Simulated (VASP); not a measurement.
# SnTeSe in VASP: a series of runs, part 3 of 3

VASP 6.6.1. The steps go on from the part before.

**5. Single point, PBE**

This run uses another cell than the first one.

Contents of INCAR:

```
PREC = Accurate ; ENCUT = 520
EDIFF = 1E-7 ; ISMEAR = -1
SIGMA = 0.02 ; LREAL = F
LASPH = T ; NELM = 60
ALGO = Normal ; ISIF = 2
LWAVE = F ; LCHARG = F
LDIPOL = T ; IDIPOL = 3
DIPOL = 0.5 0.5 0.297 ; GGA = PE
NBANDS = 20
```

Contents of KPOINTS:

```
Automatic mesh
0
Gamma
  12 12 1
```

Contents of POSCAR:

```
SnTeSe
1.0
    3.9915431351      0.0000000000      0.0000000000
   -1.9957715675      3.4567777553      0.0000000000
    0.0000000000      0.0000000000     30.3372957568
Sn Se Te
1 1 1
Direct
    0.0000000000      0.0000000000      0.2992540689
    0.3333333333      0.6666666667      0.3499058167
    0.6666666667      0.3333333333      0.2408337453
```

Potentials or basis: VASP PAW PBE potentials, release 64 (Sn_d, Se, Te).

Run with:

```bash
$ cat potpaw_PBE.64/Sn_d/POTCAR potpaw_PBE.64/Se/POTCAR potpaw_PBE.64/Te/POTCAR > POTCAR
$ mpirun -np 1 vasp_std > vasp.out
```

OUTCAR:

```text
PREC = Accurate
   ENCUT = 520
   EDIFF = 1E-7
   ISMEAR = -1
   LREAL = F
   LASPH = T
   NELM = 60
   ISIF = 2
   GGA = PE

 ion  position               nearest neighbor table
   1  0.000  0.000  0.299-   2 2.77   2 2.77   2 2.77   3 2.91   3 2.91   3 2.91
   2  0.333  0.667  0.350-   1 2.77   1 2.77   1 2.77
   3  0.667  0.333  0.241-   1 2.91   1 2.91   1 2.91

  LATTYP: Found a hexagonal cell.
 ALAT       =     3.9915431351
 C/A-ratio  =     7.6003928130

  Lattice vectors:

 A1 = (   3.9915431351,   0.0000000000,   0.0000000000)
 A2 = (  -1.9957715675,   3.4567777553,   0.0000000000)
 A3 = (   0.0000000000,   0.0000000000,  30.3372957568)

Analysis of symmetry for initial positions (statically):
=====================================================================
 Subroutine PRICEL returns:
 Original cell was already a primitive cell.

 Routine SETGRP: Setting up the symmetry group for a
 hexagonal supercell.

 Subroutine GETGRP returns: Found  6 space group operations
 (whereof  6 operations were pure point group operations)
 out of a pool of 24 trial point group operations.

The static configuration has the point symmetry C_3v.

Analysis of symmetry for dynamics (positions and initial velocities):
=====================================================================
 Subroutine PRICEL returns:
 Original cell was already a primitive cell.

 Routine SETGRP: Setting up the symmetry group for a
 hexagonal supercell.

 Subroutine GETGRP returns: Found  6 space group operations
 (whereof  6 operations were pure point group operations)
 out of a pool of 24 trial point group operations.

The dynamic configuration has the point symmetry C_3v.

 Subroutine INISYM returns: Found  6 space group operations
 (whereof  6 operations are pure point group operations),
 and found     1 'primitive' translations

----------------------------------------------------------------------------------------

                                     Primitive cell

  volume of cell :     418.5903

  direct lattice vectors                    reciprocal lattice vectors
     3.991543135  0.000000000  0.000000000     0.250529674  0.144643375  0.000000000
    -1.995771568  3.456777755  0.000000000     0.000000000  0.289286749  0.000000000
     0.000000000  0.000000000 30.337295757     0.000000000  0.000000000  0.032962727

  length of vectors
     3.991543135  3.991543135 30.337295757     0.289286749  0.289286749  0.032962727

  position of ions in fractional coordinates (direct lattice)
     0.000000000  0.000000000  0.299254069
     0.333333333  0.666666667  0.349905817
     0.666666667  0.333333333  0.240833745

  ion indices of the primitive-cell ions
   primitive index   ion index
                 1           1
                 2           2
                 3           3

----------------------------------------------------------------------------------------

 KPOINTS: Automatic mesh

Automatic generation of k-mesh.
 Grid dimensions read from file:
 generate k-points for:   12   12    1

 Generating k-lattice:

  Cartesian coordinates                     Fractional coordinates (reciprocal lattice)
     0.020877473  0.012053615  0.000000000     0.083333333  0.000000000  0.000000000
     0.000000000  0.024107229  0.000000000     0.000000000  0.083333333  0.000000000
     0.000000000  0.000000000  0.032962727     0.000000000  0.000000000  1.000000000

  Length of vectors
     0.024107229  0.024107229  0.032962727

  Shift w.r.t. Gamma in fractional coordinates (k-lattice)
     0.000000000  0.000000000  0.000000000

 Subroutine IBZKPT returns following result:
 ===========================================

 Found     19 irreducible k-points:

 Following reciprocal coordinates:
            Coordinates               Weight
  0.000000  0.000000  0.000000      1.000000
  0.083333 -0.000000  0.000000      6.000000
  0.166667  0.000000  0.000000      6.000000
  0.250000 -0.000000  0.000000      6.000000
  0.333333 -0.000000  0.000000      6.000000
  0.416667  0.000000  0.000000      6.000000
[... 11 lines left out ...]
  0.333333  0.250000  0.000000     12.000000
  0.333333  0.333333  0.000000      2.000000
   k-points           NKPTS =     19   k-points in BZ     NKDIM =     19   number of bands    NBANDS=     20
   number of dos      NEDOS =    301   number of ions     NIONS =      3
   total plane-waves  NPLWV = 216000
   dimension x,y,z NGX =    30 NGY =   30 NGZ =  240
   dimension x,y,z NGXF=    60 NGYF=   60 NGZF=  480
   ions per type =               1   1   1
   NGX,Y,Z   is equivalent  to a cutoff of  12.49, 12.49, 13.15 a.u.
   NGXF,Y,Z  is equivalent  to a cutoff of  24.99, 24.99, 26.30 a.u.
 SYSTEM =  unknown system
   PREC   = accura    normal or accurate (medium, high low for compatibility)
   ISTART =      0    job   : 0-new  1-cont  2-samecut
   ICHARG =      2    charge: 1-file 2-atom 10-const
   ISPIN  =      1    spin polarized calculation?
   LNONCOLLINEAR =      F non collinear calculations
   LSORBIT =      F    spin-orbit coupling
   LASPH  =      T    aspherical Exc in radial PAW
   ENCUT  =  520.0 eV  38.22 Ry    6.18 a.u.   7.42  7.42 56.41*2*pi/ulx,y,z
   NELM   =     60;   NELMIN=  2; NELMDL= -5     # of ELM steps
   EDIFF  = 0.1E-06   stopping-criterion for ELM
   LREAL  =      F    real-space projection
   EDIFFG = 0.1E-05   stopping-criterion for IOM
   NSW    =      0    number of steps for IOM
   IBRION =     -1    ionic relax: 0-MD 1-quasi-New 2-CG
   NFREE  =      0    steps in history (QN), initial steepest desc. (CG)
   ISIF   =      2    stress and relaxation
   ISYM   =      2    0-nonsym 1-usesym 2-fastsym
   POTIM  = 0.5000    time-step for ionic-motion
   TEBEG  =    0.0;   TEEND  =   0.0 temperature during run
   PSTRESS=    0.0 pullay stress
   NELECT =      26.0000    total number of electrons
   NUPDOWN=      -1.0000    fix difference up-down
   EMIN   =  10.00;   EMAX   =-10.00  energy-range for DOS
   EFERMI =   0.00;   METHOD = LEGACY
   ISMEAR =    -1;   SIGMA  =   0.02  broadening in eV -4-tet -1-fermi 0-gaus
   EFERMI_NEDOS =   21; number of points for ismear=-14 and -15
   IALGO  =     38    algorithm
   IMIX   =      4    mixing-type and parameters
     AMIX     =   0.40;   BMIX     =  1.00
     AMIX_MAG =   1.60;   BMIX_MAG =  1.00
  volume/ion in A,a.u.               =     139.53       941.60
  Fermi-wavevector in a.u.,A,eV,Ry     =   0.648340  1.225185  5.719140  0.420345
  Thomas-Fermi vector in A             =   1.716941
   LORBIT       =      0    0 simple, 1 ext, 2 COOP (PROOUT), +10 PAW based schemes
   GGA     = PE    functional components
   LHFCALC =     F    Hartree Fock is set to
   AEXX    =    0.0000 exact exchange contribution
   IVDW    =     0    specifies the selected vdW correction
   LEPSILON=     F    determine dielectric tensor
   LRPA    =     F    only Hartree local field effects (RPA)
 non-spin polarized calculation
  energy-cutoff  :      520.00
  volume of cell :      418.59
 maximum number of plane-waves:     11375
 NGX is ok and might be reduce to    30
   NGX = 15   NGY = 15   NGZ =113

 number of electron      25.9999995 magnetization

 dipolmoment           0.000000      0.000000      0.030039 electrons x Angstroem

 Free energy of the ion-electron system (eV)
  ---------------------------------------------------
  ext. energy  EPLUGINS =         0.00000000
  ---------------------------------------------------
  free energy    TOTEN  =       -10.99423168 eV

  energy without entropy =      -10.99244307  energy(sigma->0) =      -10.99333737

 E-fermi :  -3.1148     XC(G=0):  -2.3148

 val. band max:       -3.1389502293   @ k =   0.0833  -0.0000   0.0000
 cond. band min:      -3.1123804602   @ k =   0.0000   0.0000   0.0000
 fundamental gap:      0.0265697690
 Fermi energy:        -3.1148341302

 k-point     1 :       0.0000    0.0000    0.0000
  band No.  band energies     occupation
      1     -24.7332      2.00000
      2     -24.7332      2.00000
      3     -24.7033      2.00000
      4     -24.6982      2.00000
      5     -24.6982      2.00000
      6     -16.5190      2.00000
[... 12 lines left out ...]
     19       1.9754      0.00000
[... 398 lines left out ...]
      4     -24.6965      2.00000
      5     -24.6840      2.00000
      6     -15.2917      2.00000
[... 12 lines left out ...]
     19       4.4199      0.00000
     20       4.6997      0.00000

------------------------ aborting loop because EDIFF is reached ----------------------------------------

 vacuum level on the upper side and lower side of the slab       (xc-potential included)         0.188        -0.200

  FORCE on cell =-STRESS in cart. coord.  units (eV):
  Direction    XX          YY          ZZ          XY          YZ          ZX
  --------------------------------------------------------------------------------------
  -------------------------------------------------------------------------------------
  Total        0.6143202      0.6143202      1.1111422      0.0000000     -0.0000000     -0.0000000
  in kB        2.3513441      2.3513441      4.2529578      0.0000000     -0.0000000     -0.0000000
  external PRESSURE =       2.9852153 kB  Pullay stress =       0.0000000 kB

 VOLUME and BASIS-vectors are now :
 -----------------------------------------------------------------------------
  energy-cutoff  :      520.00
  volume of cell :      418.59
      direct lattice vectors                 reciprocal lattice vectors
     3.991543135  0.000000000  0.000000000     0.250529674  0.144643375  0.000000000
    -1.995771568  3.456777755  0.000000000     0.000000000  0.289286749  0.000000000
     0.000000000  0.000000000 30.337295757     0.000000000  0.000000000  0.032962727

 POSITION                                       TOTAL-FORCE (eV/Angst)
 -----------------------------------------------------------------------------------
      0.00000      0.00000      9.07856         0.000000     -0.000000      0.126823
     -0.00000      2.30452     10.61520        -0.000000      0.000000      0.271630
      1.99577      1.15226      7.30624         0.000000     -0.000000     -0.398453
 -----------------------------------------------------------------------------------
    total drift:                                0.000000     -0.000000     -0.000113

  FREE ENERGIE OF THE ION-ELECTRON SYSTEM (eV)
  ---------------------------------------------------
  free  energy   TOTEN  =       -10.9942316754 eV

  energy  without entropy=      -10.9924430682  energy(sigma->0) =      -10.99333737

 vacuum level on the upper side and lower side of the slab         2.384         1.988
```

OSZICAR:

```text
N       E                     dE             d eps       ncg     rms          rms(c)
DAV:   1     0.165458241542E+03    0.16546E+03   -0.99709E+03   904   0.940E+02
DAV:   2     0.716226832637E+01   -0.15830E+03   -0.15406E+03  1016   0.202E+02
DAV:   3    -0.106370279028E+02   -0.17799E+02   -0.17690E+02  1016   0.788E+01
DAV:   4    -0.111854122091E+02   -0.54838E+00   -0.54728E+00  1044   0.162E+01
[... 17 lines left out ...]
DAV:  22    -0.109942308521E+02   -0.73572E-06   -0.10899E-08   836   0.392E-04    0.341E-04
DAV:  23    -0.109942310495E+02   -0.19734E-06    0.58495E-10   788   0.152E-04    0.200E-04
DAV:  24    -0.109942314758E+02   -0.42635E-06   -0.23537E-09   732   0.176E-04    0.480E-05
DAV:  25    -0.109942316148E+02   -0.13895E-06    0.70502E-10   804   0.104E-04    0.873E-05
DAV:  26    -0.109942316754E+02   -0.60674E-07    0.11266E-09   736   0.600E-05
   1 F= -.10994232E+02 E0= -.10993337E+02  d E =-.178861E-02
```

It took 4.2 min on 1 thread of Intel Xeon 6975P-C (Granite Rapids), shared host; peak memory 0.61 GiB.

Results:

```
Free energy            : -10.9942 eV
Largest force          : 0.398 eV/Å
Band gap on the k mesh : zero (bands 13 and 14 overlap by 0.03 eV)
```

Forces in eV/Å, atoms in the order of the input:
```
Sn   0.000  0.000  0.127
Se   0.000  0.000  0.272
Te   0.000  0.000 -0.398
```

Levels at points of the mesh, in eV from the Fermi level:
| k point | band 10 | band 11 | band 12 | band 13 | band 14 | band 15 | band 16 | band 17 |
| --- | --- | --- | --- | --- | --- | --- | --- | --- |
| (0.00, 0.00, 0.00) | -1.18 | -1.18 | 0.00 | 0.00 | 0.73 | 2.68 | 3.60 | 3.60 |
| (0.50, 0.00, 0.00) | -2.63 | -2.62 | -1.08 | -0.58 | -0.03 | 3.36 | 4.39 | 4.74 |

Caveat: spin-orbit coupling is left out, which moves the levels of the heavy elements.

**6. Summary**

| task | level | cell | k mesh | cutoff (eV) | gap on the mesh (eV) | largest force (eV/Å) |
| --- | --- | --- | --- | --- | --- | --- |
| single point | PBE | a = 3.978, b = 3.978, c = 30.337 Å, angles 90.0, 90.0, 120.0°, 3 atoms, atomic positions A | 6 × 6 × 1 | 520 | none | 0.01 |
| single point | r2SCAN | a = 3.992, b = 3.992, c = 30.337 Å, angles 90.0, 90.0, 120.0°, 3 atoms, atomic positions B | 6 × 6 × 1 | 520 | 0.15 | 0.02 |
| relaxation of cell and atoms | PBE | relaxed from a = 4.022, b = 4.022, c = 18.000 Å, angles 90.0, 90.0, 120.0°, 3 atoms, atomic positions C | 6 × 6 × 1 | 600 | none | - |
| single point | PBE | a = 3.992, b = 3.992, c = 30.337 Å, angles 90.0, 90.0, 120.0°, 3 atoms, atomic positions B | 12 × 12 × 1 | 520 | none | 0.40 |

Alike in all rows: potentials or basis VASP PAW PBE potentials, release 64 (Sn_d, Se, Te); no spin polarisation; smearing fermi-dirac 0.02 eV.

Caveats: spin-orbit coupling is left out, which moves the levels of the heavy elements; the PAW data sets were made with another functional, which shifts forces and pressure a little (at least some runs).

Absolute energies hang on the potentials; compare differences alone.

The «fundamental gap» in VASP's log is the distance between the sampled levels on either side of the Fermi energy, which even a metal has on a finite mesh.
